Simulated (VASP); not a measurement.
Wanted: the native input for a VASP 6.6.1 run.

- Task: single point
- Functional: LDA
- Potentials or basis: VASP PAW LDA potentials, release 64 (Mg_sv)
- Cutoff: 600 eV
- k mesh: 11 × 11 × 11, shifted
- Occupations: fermi-dirac, width 0.1 eV
- Spin: no spin polarisation
- Dipole correction: no
- Further INCAR settings: ALGO = Normal; EDIFF = 1e-06; NBANDS = 11; ISYM = 0

The structure of Mg lies in POSCAR:

```
Mg
1.0
    3.1217751341     -0.0159352949     -0.0112679551
    1.5470871968      2.7115042185     -0.0112679551
    1.5470871968      0.8932112095      2.5601866785
Mg
1
Direct
    0.0000000000      0.0000000000      0.0000000000
```

This isn't the form of Mg at room conditions, which is hcp.

The input as run:

INCAR

```
SYSTEM = Mg
PREC     = Accurate       ! precision mode
ENCUT    = 600            ! plane-wave cutoff, eV
EDIFF    = 1E-6           ! SCF threshold, eV
ISMEAR   = -1             ! smearing method
SIGMA    = 0.1            ! smearing width, eV
LREAL    = .FALSE.        ! projectors in reciprocal space
LASPH    = .TRUE.         ! aspherical terms in the spheres
NELM     = 120            ! most SCF steps
ALGO     = Normal         ! electronic algorithm
ISIF     = 2              ! what is computed and relaxed
LWAVE    = .FALSE.        ! write WAVECAR
LCHARG   = .FALSE.        ! write CHGCAR
ISYM     = 0            
NBANDS   = 11             ! bands
GGA_COMPAT= .FALSE.
```

KPOINTS

```
Automatic mesh
0
Gamma
  11 11 11
  0.5 0.5 0.5
```

Potentials or basis: VASP PAW LDA potentials, release 64 (Mg_sv).

Run with:

```bash
$ cat potpaw_LDA.64/Mg_sv/POTCAR > POTCAR
$ mpirun -np 1 vasp_std > vasp.out
```

Results of the run:

| Property | Result |
| --- | --- |
| Pressure | -0.3 GPa |
| Band gap on the k mesh | zero (bands 5 and 6 overlap by 2.26 eV) |

Caveat: the cutoff is under 1.25 times the usual one of these potentials, so pressure, stress and relaxed cells hold a basis-set (Pulay) error.

Run time: 73 s on 1 thread of Intel(R) Xeon(R) 6975P-C (Granite Rapids) (shared host), peak memory 0.27 GiB.

Refining the calculation:

A setting needs another look in the VASP run above. ENCUT = 600 eV leaves little margin over the default cutoff (ENMAX) of the Mg_sv potential. An incomplete basis shows most in the stress, where it acts as a false pressure (Pulay stress), and so also in a relaxed cell. The usual choice for stresses is about 1.3 times the largest ENMAX.

The run was repeated with this line in the INCAR, and nothing else changed:

```
ENCUT = 650
```

|  | first run | second run |
| --- | --- | --- |
| pressure (GPa) | -0.35 | -0.65 |

With the change the pressure falls by 0.30 GPa. As far as this setting goes, the second run's values are the better ones. The other settings and the input cell are as before, and weren't tested.

Both runs used VASP 6.6.1, the later one in a build with local bug fixes that don't change this comparison. The second took 59 s on one core of an Intel Xeon 6975P-C, on a shared host.
